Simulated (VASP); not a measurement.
# NiO: the relaxed cell at several levels, part 2 of 4

How close do the usual functionals, with and without dispersion, come to the cell of NiO? LASPH is on for some levels and off for others; the table marks which. The start is a cell from a database of measured crystal structures.

VASP 6.6.1, plane waves and PAW; the level of theory is named at each step.

Still holding for the runs below: The k-mesh is coarse for a metal. Oxides and halides of Ni are often magnetic insulators, and a metal at this level, without U or exact exchange, may be an artefact.

So far. Step 2 (Relaxation with LDA): It ends with forces that vanish by symmetry and a pressure of -0.19 GPa. The volume lies -8.7 % from that of the database's start, which holds the thermal and zero-point expansion of its experiment. LDA is known to overbind. The conventional cell has a = 4.047 Å. The moments are lost on the way, which shrinks a magnet's cell; a magnetic solution may have been missed.

## Step 3: Relaxation with PBEsol

This step: PBEsol, spin-polarised from a ferromagnetic start (one magnetic atom a cell); plane waves and PAW (Ni, O) (VASP 6.6.1).

PBEsol restores the gradient expansion of exchange and is tuned for the cells of solids.

Contents of INCAR:

```
SYSTEM = NiO
PREC = Accurate
ENCUT = 560
EDIFF = 1E-06
NELM = 100
ISMEAR = -1
SIGMA = 0.05
LREAL = .FALSE.
ALGO = Normal
GGA = PS
NBANDS = 15
ISPIN = 2
MAGMOM = 1 0
LMAXMIX = 4
LORBIT = 11
LWAVE = .FALSE.
LCHARG = .FALSE.
KPAR = 2
IBRION = 2
NSW = 60
ISIF = 3
EDIFFG = -0.01
```

Contents of POSCAR:

```
NiO
1.0
    0.0000000000      2.0859016414      2.0859016414
    2.0859016414      0.0000000000      2.0859016414
    2.0859016414      2.0859016414      0.0000000000
Ni O
1 1
Direct
    0.0000000000      0.0000000000      0.0000000000
    0.5000000000      0.5000000000      0.5000000000
```

Contents of KPOINTS:

```
Automatic mesh
0
Gamma
9 9 9
0 0 0
```

PAW data sets: Ni and O (PBE family, release 64).

The run is started by

```console
mpirun -np 2 vasp_std
```

The program printed:

```text
[banner, memory and clock lines left out]
running    2 mpi-ranks, on    1 nodes
 distrk:  each k-point on    1 cores,    2 groups
 distr:  one band on    1 cores,    1 groups

 POSCAR found type information on POSCAR NiO
 POSCAR found :  2 types and       2 ions
 [... a notice as in an earlier step ...]

 LDA part: xc-table for (Slater+PW92), standard interpolation
 POSCAR, INCAR and KPOINTS ok, starting setup
 FFT: planning ... GRIDC
 FFT: planning ... GRID_SOFT
 FFT: planning ... GRID
 WAVECAR not read
 entering main loop
       N       E                     dE             d eps       ncg     rms          rms(c)
DAV:   1     0.829152260790E+02    0.82915E+02   -0.79551E+03  2172   0.141E+03
DAV:   2    -0.979406890222E+01   -0.92709E+02   -0.80821E+02  2289   0.273E+02
DAV:   3    -0.144985367287E+02   -0.47045E+01   -0.45628E+01  2457   0.652E+01
DAV:   4    -0.145406131525E+02   -0.42076E-01   -0.42054E-01  2515   0.609E+00
DAV:   5    -0.145415112813E+02   -0.89813E-03   -0.89812E-03  2620   0.898E-01    0.139E+01
DAV:   6    -0.138620827791E+02    0.67943E+00   -0.14170E+01  2224   0.738E+01    0.167E+01
DAV:   7    -0.124212904101E+02    0.14408E+01   -0.59241E+00  2268   0.607E+01    0.542E+00
DAV:   8    -0.123613335858E+02    0.59957E-01   -0.34753E-01  2761   0.964E+00    0.239E+00
DAV:   9    -0.123595794523E+02    0.17541E-02   -0.20714E-02  2690   0.156E+00    0.637E-01
DAV:  10    -0.123579117757E+02    0.16677E-02   -0.36843E-03  2416   0.142E+00    0.105E-01
DAV:  11    -0.123579740493E+02   -0.62274E-04   -0.33902E-04  2686   0.213E-01    0.711E-02
DAV:  12    -0.123579781694E+02   -0.41201E-05   -0.31337E-05  3147   0.115E-01    0.191E-02
DAV:  13    -0.123579779295E+02    0.23985E-06   -0.10022E-05  3061   0.569E-02    0.791E-03
DAV:  14    -0.123579771571E+02    0.77244E-06   -0.64981E-07  1351   0.181E-02
   1 F= -.12357977E+02 E0= -.12350957E+02  d E =-.123580E+02  mag=     0.9801
 curvature:   0.00 expect dE= 0.000E+00 dE for cont linesearch  0.000E+00
 trial: gam= 0.00000 g(F)=  0.143E-59 g(S)=  0.872E-01 ort = 0.000E+00 (trialstep = 0.100E+01)
 search vector abs. value=  0.872E-01
 bond charge predicted
       N       E                     dE             d eps       ncg     rms          rms(c)
DAV:   1    -0.133338904165E+02   -0.97591E+00   -0.11900E+01  2254   0.567E+01    0.763E+00
DAV:   2    -0.125374691377E+02    0.79642E+00   -0.26028E+00  2219   0.356E+01    0.415E+00
DAV:   3    -0.124321533391E+02    0.10532E+00   -0.56140E-01  2501   0.193E+01    0.240E+00
DAV:   4    -0.123827696224E+02    0.49384E-01   -0.92486E-02  2968   0.633E+00    0.815E-01
DAV:   5    -0.123732502320E+02    0.95194E-02   -0.13373E-02  3063   0.165E+00    0.493E-01
DAV:   6    -0.123729567034E+02    0.29353E-03   -0.98366E-04  2331   0.390E-01    0.166E-01
DAV:   7    -0.123729374962E+02    0.19207E-04   -0.44191E-04  2677   0.314E-01    0.941E-02
DAV:   8    -0.123730088862E+02   -0.71390E-04   -0.12608E-04  2718   0.197E-01    0.379E-02
DAV:   9    -0.123730169578E+02   -0.80717E-05   -0.98067E-06  2738   0.517E-02    0.176E-02
DAV:  10    -0.123730206031E+02   -0.36453E-05   -0.44701E-06  1862   0.411E-02    0.126E-02
DAV:  11    -0.123730229640E+02   -0.23609E-05   -0.51359E-06  2112   0.446E-02    0.246E-03
DAV:  12    -0.123730233243E+02   -0.36036E-06   -0.54117E-07  1158   0.893E-03
   2 F= -.12373023E+02 E0= -.12365552E+02  d E =-.150462E-01  mag=     0.8116
 trial-energy change:   -0.015046  1 .order   -0.011852   -0.087184    0.063480
 step:   0.6090(harm=  0.5787)  dis= 0.00000  next Energy=   -12.385244 (dE=-0.273E-01)
 bond charge predicted
       N       E                     dE             d eps       ncg     rms          rms(c)
DAV:   1    -0.125319578419E+02   -0.15893E+00   -0.18849E+00  2212   0.233E+01    0.294E+00
DAV:   2    -0.124159104507E+02    0.11605E+00   -0.43471E-01  2268   0.155E+01    0.180E+00
DAV:   3    -0.123940207749E+02    0.21890E-01   -0.91850E-02  2496   0.736E+00    0.933E-01
DAV:   4    -0.123866398505E+02    0.73809E-02   -0.15861E-02  2939   0.260E+00    0.341E-01
DAV:   5    -0.123855081074E+02    0.11317E-02   -0.20718E-03  2713   0.526E-01    0.200E-01
DAV:   6    -0.123855173519E+02   -0.92445E-05   -0.92266E-05  2396   0.149E-01    0.898E-02
DAV:   7    -0.123855851083E+02   -0.67756E-04   -0.14422E-04  2600   0.185E-01    0.523E-02
DAV:   8    -0.123855969167E+02   -0.11808E-04   -0.60752E-05  2582   0.139E-01    0.124E-02
DAV:   9    -0.123855970667E+02   -0.14998E-06   -0.38382E-06  2183   0.210E-02
   3 F= -.12385597E+02 E0= -.12378626E+02  d E =-.276199E-01  mag=     0.8974
 curvature:  -0.29 expect dE=-0.586E-08 dE for cont linesearch -0.586E-08
 trial: gam=-0.00048 g(F)=  0.245E-59 g(S)=  0.204E-07 ort = 0.421E-04 (trialstep = 0.922E+00)
 search vector abs. value=  0.100E-09
 reached required accuracy - stopping structural energy minimisation
```

Wall time 39 s (2 MPI ranks of AMD EPYC 7R43, shared host); peak memory 0.26 GiB; 76 s of CPU time.

Parts of OUTCAR (step 3):

```text
The static configuration has the point symmetry O_h .

 Found     35 irreducible k-points:

   NELECT =      16.0000    total number of electrons

 E-fermi :   8.5227

 spin component 1
 k-point     1 :       0.0000    0.0000    0.0000
  band No.  band energies     occupation
    ...
      5       6.1290      1.00000
      6       6.1290      1.00000
      7       6.1720      1.00000
      8       6.1720      1.00000
      9       6.1720      1.00000
     10      10.2837      0.00000
     11      26.2876      0.00000
     12      27.7705      0.00000
     13      27.7705      0.00000
     14      27.7705      0.00000
    ...

 k-point     2 :       0.1111    0.0000    0.0000
  band No.  band energies     occupation
    ...
      5       6.2624      1.00000
      6       6.2624      1.00000
      7       6.4596      1.00000
      8       6.9219      1.00000
      9       6.9219      1.00000
     10      11.0902      0.00000
     11      24.1117      0.00000
     12      27.3213      0.00000
     13      27.3213      0.00000
     14      28.7861      0.00000
    ...

 k-point     3 :       0.2222    0.0000    0.0000
  band No.  band energies     occupation
    ...
      5       6.5120      1.00000
      6       6.5120      1.00000
      7       6.7794      1.00000
      8       7.9786      0.99998
      9       7.9786      0.99998
     10      12.6116      0.00000
     11      21.4563      0.00000
     12      25.6849      0.00000
     13      25.6850      0.00000
     14      29.3171      0.00000
    ...

 k-point     4 :       0.3333    0.0000    0.0000
  band No.  band energies     occupation
    ...
      3       2.8416      1.00000
      4       2.8416      1.00000
      5       6.8096      1.00000
      6       6.8096      1.00000
      7       7.1463      1.00000
      8       8.8409      0.00172
      9       8.8409      0.00172
     10      13.7681      0.00000
     11      19.6054      0.00000
     12      23.9491      0.00000
    ...

  Total       -0.0005305     -0.0005305     -0.0005305     -0.0000000     -0.0000000     -0.0000000
  in kB       -0.0491682     -0.0491682     -0.0491682     -0.0000000     -0.0000000     -0.0000000
  external PRESSURE =      -0.0491682 kB  Pullay stress =       0.0000000 kB

  energy-cutoff  :      560.00
  volume of cell :       17.29
      direct lattice vectors                 reciprocal lattice vectors
     0.000000000  2.052270801  2.052270801    -0.243632565  0.243632565  0.243632565
     2.052270801  0.000000000  2.052270801     0.243632565 -0.243632565  0.243632565
     2.052270801  2.052270801 -0.000000000     0.243632565  0.243632565 -0.243632565

 POSITION                                       TOTAL-FORCE (eV/Angst)
 -----------------------------------------------------------------------------------
      0.00000      0.00000      0.00000         0.000000      0.000000      0.000000
      2.05227      2.05227      2.05227        -0.000000     -0.000000     -0.000000
 -----------------------------------------------------------------------------------
    total drift:                                0.000000     -0.000000     -0.000000

  FREE ENERGIE OF THE ION-ELECTRON SYSTEM (eV)
  ---------------------------------------------------
  free  energy   TOTEN  =       -12.3855970667 eV

  energy  without entropy=      -12.3716549239  energy(sigma->0) =      -12.37862600

 total charge
# of ion       s       p       d       tot
------------------------------------------
    1        0.350   0.441   8.360   9.152
    2        1.560   3.383   0.000   4.943
--------------------------------------------------
tot          1.910   3.824   8.360  14.094

 magnetization (x)
# of ion       s       p       d       tot
------------------------------------------
    1        0.009   0.011   0.740   0.759
    2        0.018   0.100   0.000   0.118
--------------------------------------------------
tot          0.026   0.111   0.740   0.877

[... 8 parts as in an earlier step ...]

[... 9 further parts left out ...]
```

The cell holds one magnetic atom, so no antiferromagnetic order fits into it. Experiment finds antiferromagnetic order in this phase (below 523 K, arxiv:1210.6675), so this ferromagnetic run describes another state. LASPH is off, so gradient terms of the non-spherical density inside the spheres are left out; for open d or f shells this can shift gaps and moments. The PAW data sets were made with PBE, which is usual practice but a small mismatch for other functionals.

Relaxation path:

| step | energy less that of the first step (eV) | largest force (eV/Å) | pressure (GPa) | volume (Å³) |
| --- | --- | --- | --- | --- |
| 1 | 0.0000 | 0.0000 | -9.69 | 18.15 |
| 2 | -0.0150 | 0.0000 | 7.65 | 16.75 |
| 3 | -0.0276 | 0.0000 | 0.00 | 17.29 |

| conventional cell, symmetrised | before | after | change |
| --- | --- | --- | --- |
| a (Å) | 4.172 | 4.105 | -1.6 % |
| b (Å) | 4.172 | 4.105 | -1.6 % |
| c (Å) | 4.172 | 4.105 | -1.6 % |
| volume (Å³/atom) | 9.08 | 8.64 | -4.8 % |

Final coordinates:

```xyz
2
Lattice="0.0000 2.0523 2.0523 2.0523 0.0000 2.0523 2.0523 2.0523 0.0000" Properties=species:S:1:pos:R:3 pbc="T T T"
Ni    0.0000    0.0000    0.0000
O     2.0523    2.0523    2.0523
```

This step gave:

```
free energy (TOTEN)                               : -12.39 eV
energy at zero smearing                           : -12.38 eV
Fermi energy                                      : 8.523 eV
pressure                                          : -0.004917 GPa
moment of the cell, from the last line of the log : 0.8974 μB
SCF cycles over all ionic steps                   : 35
```

Spin moment in the PAW sphere by atom:

| atom | spin moment in the PAW sphere (μB) |
| --- | --- |
| Ni1 | 0.759 |
| O2 | 0.118 |

It ends at 8.644 Å³/atom, -4.8 % from the start, with 0.00 GPa left. The conventional cell has a = 4.105 Å. The largest moment is 0.76 μB.

## Step 4: Relaxation with PBE

This step: PBE, spin-polarised from a ferromagnetic start (one magnetic atom a cell); plane waves and PAW (Ni, O) (VASP 6.6.1).

PBE, the usual starting point, adds the gradient of the density.

INCAR, as its differences from that of step 3:

```diff
@@ -9,3 +9,3 @@
 ALGO = Normal
-GGA = PS
+GGA = PE
 NBANDS = 15
```

POSCAR is that of step 3.

KPOINTS is that of step 3.

The run is started by

```console
mpirun -np 2 vasp_std
```

The program printed:

```text
[banner, memory and clock lines left out]
running    2 mpi-ranks, on    1 nodes
[...]
LDA part: xc-table for (Slater+PW92), standard interpolation
 POSCAR, INCAR and KPOINTS ok, starting setup
[...]
entering main loop
       N       E                     dE             d eps       ncg     rms          rms(c)
DAV:   1     0.843927411605E+02    0.84393E+02   -0.79730E+03  2172   0.141E+03
DAV:   2    -0.885218058584E+01   -0.93245E+02   -0.81270E+02  2289   0.274E+02
DAV:   3    -0.136065835145E+02   -0.47544E+01   -0.46123E+01  2471   0.656E+01
DAV:   4    -0.136490963072E+02   -0.42513E-01   -0.42492E-01  2510   0.613E+00
[...]
DAV:  13    -0.113851816328E+02    0.18434E-04   -0.16822E-04  2853   0.282E-01    0.194E-02
DAV:  14    -0.113851844099E+02   -0.27771E-05   -0.19015E-05  2401   0.423E-02    0.153E-02
DAV:  15    -0.113851838381E+02    0.57178E-06   -0.44944E-06  1891   0.345E-02
   1 F= -.11385184E+02 E0= -.11377823E+02  d E =-.113852E+02  mag=     1.1480
[...]
DAV:   8    -0.113855814211E+02   -0.20308E-04   -0.90501E-05  2518   0.199E-01    0.139E-02
DAV:   9    -0.113855851188E+02   -0.36977E-05   -0.17002E-05  2996   0.649E-02    0.604E-03
DAV:  10    -0.113855855495E+02   -0.43064E-06   -0.16546E-06  1495   0.230E-02
   2 F= -.11385586E+02 E0= -.11377730E+02  d E =-.401711E-03  mag=     1.2178
 trial-energy change:   -0.000402  1 .order   -0.000351   -0.000918    0.000216
 step:   0.8449(harm=  0.8098)  dis= 0.00000  next Energy=   -11.385602 (dE=-0.418E-03)
[...]
N       E                     dE             d eps       ncg     rms          rms(c)
DAV:   1    -0.113858286239E+02   -0.24351E-03   -0.30336E-03  2212   0.903E-01    0.118E-01
DAV:   2    -0.113856345511E+02    0.19407E-03   -0.71333E-04  2233   0.609E-01    0.782E-02
DAV:   3    -0.113856045832E+02    0.29968E-04   -0.15357E-04  2558   0.311E-01    0.381E-02
DAV:   4    -0.113855947682E+02    0.98150E-05   -0.25059E-05  2960   0.976E-02    0.117E-02
DAV:   5    -0.113855942565E+02    0.51169E-06   -0.31828E-06  1896   0.208E-02
   3 F= -.11385594E+02 E0= -.11377765E+02  d E =-.410418E-03  mag=     1.2131
[...]
reached required accuracy - stopping structural energy minimisation
```

The job ended after 50 s (2 MPI ranks; peak memory 0.25 GiB; 97 s of CPU time).

OUTCAR, selected parts (step 4):

```text
  Total        0.0194894      0.0194894      0.0194894      0.0000000      0.0000000      0.0000000
  in kB        1.7084807      1.7084807      1.7084807      0.0000000      0.0000000      0.0000000
  external PRESSURE =       1.7084807 kB  Pullay stress =       0.0000000 kB

 POSITION                                       TOTAL-FORCE (eV/Angst)
 -----------------------------------------------------------------------------------
      0.00000      0.00000      0.00000        -0.000000     -0.000000     -0.000000
      2.09069      2.09069      2.09069         0.000000      0.000000      0.000000
 -----------------------------------------------------------------------------------
    total drift:                                0.000000     -0.000000     -0.000000

  FREE ENERGIE OF THE ION-ELECTRON SYSTEM (eV)
  ---------------------------------------------------
  free  energy   TOTEN  =       -11.3855942565 eV

  energy  without entropy=      -11.3699359075  energy(sigma->0) =      -11.37776508

 magnetization (x)
# of ion       s       p       d       tot
------------------------------------------
    1        0.010   0.012   1.001   1.023
    2        0.021   0.141   0.000   0.162
--------------------------------------------------
tot          0.031   0.153   1.001   1.185

[... 2 parts as in an earlier step ...]

[... 2 further parts left out ...]
[key lines of the parts left out:]
E-fermi :   7.8590
```

The steps of the relaxation:

| step | energy less that of the first step (eV) | largest force (eV/Å) | pressure (GPa) | volume (Å³) |
| --- | --- | --- | --- | --- |
| 1 | 0.0000 | 0.0000 | 0.99 | 18.15 |
| 2 | -0.0004 | 0.0000 | -0.23 | 18.30 |
| 3 | -0.0004 | 0.0000 | 0.17 | 18.28 |

| conventional cell, symmetrised | before | after | change |
| --- | --- | --- | --- |
| a (Å) | 4.172 | 4.181 | +0.2 % |
| b (Å) | 4.172 | 4.181 | +0.2 % |
| c (Å) | 4.172 | 4.181 | +0.2 % |
| volume (Å³/atom) | 9.08 | 9.14 | +0.7 % |

The relaxed structure:

```xyz
2
Lattice="0.0000 2.0907 2.0907 2.0907 0.0000 2.0907 2.0907 2.0907 0.0000" Properties=species:S:1:pos:R:3 pbc="T T T"
Ni    0.0000    0.0000    0.0000
O     2.0907    2.0907    2.0907
```

It ends at 9.138 Å³/atom, +0.7 % from the start, with 0.17 GPa left. The conventional cell has a = 4.181 Å. The largest moment is 1.02 μB.

## Going back: LASPH was left off

The input of the cell relaxation in step 4 doesn't set LASPH, which is off by default. Inside the PAW spheres, exchange and correlation then miss part of what the density's non-spherical shape contributes. That usually matters most for d and f shells, such as those of Ni, and VASP doesn't warn of it.

The rerun turns LASPH on. Its thresholds are tighter too, and the first input is also run with tightened thresholds, to tell their effect from the setting's. Changes to INCAR:

```diff
-EDIFF = 1E-06
+EDIFF = 1E-08
-NELM = 100
+NELM = 300
-NSW = 60
+NSW = 200
-EDIFFG = -0.01
+EDIFFG = -0.0035
+LASPH = .TRUE.
```

Started by `mpirun -np 2 vasp_std`, it ends with:

```text
DAV:  11    -0.114835137468E+02   -0.30152E-07   -0.41943E-09  1162   0.718E-04    0.287E-04
DAV:  12    -0.114835137592E+02   -0.12414E-07   -0.15568E-09  1183   0.973E-04    0.812E-05
DAV:  13    -0.114835137587E+02    0.51091E-09   -0.39237E-10  1162   0.277E-04
   3 F= -.11483514E+02 E0= -.11479186E+02  d E =-.950296E-02  mag=     1.7813
 curvature:  -0.34 expect dE=-0.248E-07 dE for cont linesearch -0.248E-07
 trial: gam=-0.00158 g(F)=  0.168E-60 g(S)=  0.734E-07 ort = 0.464E-04 (trialstep = 0.932E+00)
 search vector abs. value=  0.100E-09
 reached required accuracy - stopping structural energy minimisation
```

The runs side by side:

| run | LASPH | volume (Å³/atom) | lattice constant a (Å) | largest atomic moment (μB) | wall time |
| --- | --- | --- | --- | --- | --- |
| first run | off | 9.138 | 4.181 | 1.023 | 50 s |
| tighter thresholds | off | 9.139 | 4.181 | 1.016 | 35 s |
| rerun | on | 9.355 | 4.214 | 1.464 | 48 s |

The first run was on 2 MPI ranks of AMD EPYC 7R43 (Zen 3), shared host. The new runs used another build of VASP 6.6.1, on 2 MPI ranks of AMD EPYC (Zen 4) in a virtual machine, shared host.

Other runs of this study shared this setting, and were rerun too:

| run | quantity | first | rerun | wall time, on various hosts |
| --- | --- | --- | --- | --- |
| LDA cell relaxation | lattice constant a (Å) | 4.047 | 4.047 | 79 s (2 ranks) → 30 s (2 ranks) |
| PBEsol cell relaxation (step 3), with tighter thresholds too in the rerun | volume (Å³/atom) | 8.644 | 8.661 | 39 s (2 ranks) → 35 s (2 ranks) |
|  | largest atomic moment (μB) | 0.759 | 0.849 |  |

The volume goes from 9.138 to 9.355 Å³/atom (+2.4 %), the lattice constant a goes from 4.181 to 4.214 Å (+0.8 %) and the largest atomic moment goes from 1.023 to 1.464 μB (+43.1 %). The rerun also ends with another magnetic moment than the first run. These values supersede the first ones. Other numbers and conclusions above still rest on the first settings, and may be off too.

(Part 2 of 4 ends here.)

[Lines on the potential files, build, host, timing and source positions are cut from VASP's logs without a mark.]

[Logs are printed without paths, hosts, clocks, repeated set-up lines and the standing remarks that a program may print on its own settings, such as how far it seeks lower states.]

[Hosts, paths, dates, database ids (printed as entryN), source tags and the programs' standing remarks are cut or masked in the printed files.]

[In band tables of VASP the shares of atoms and orbitals are scaled to a sum of 1 inside the atoms' spheres.]
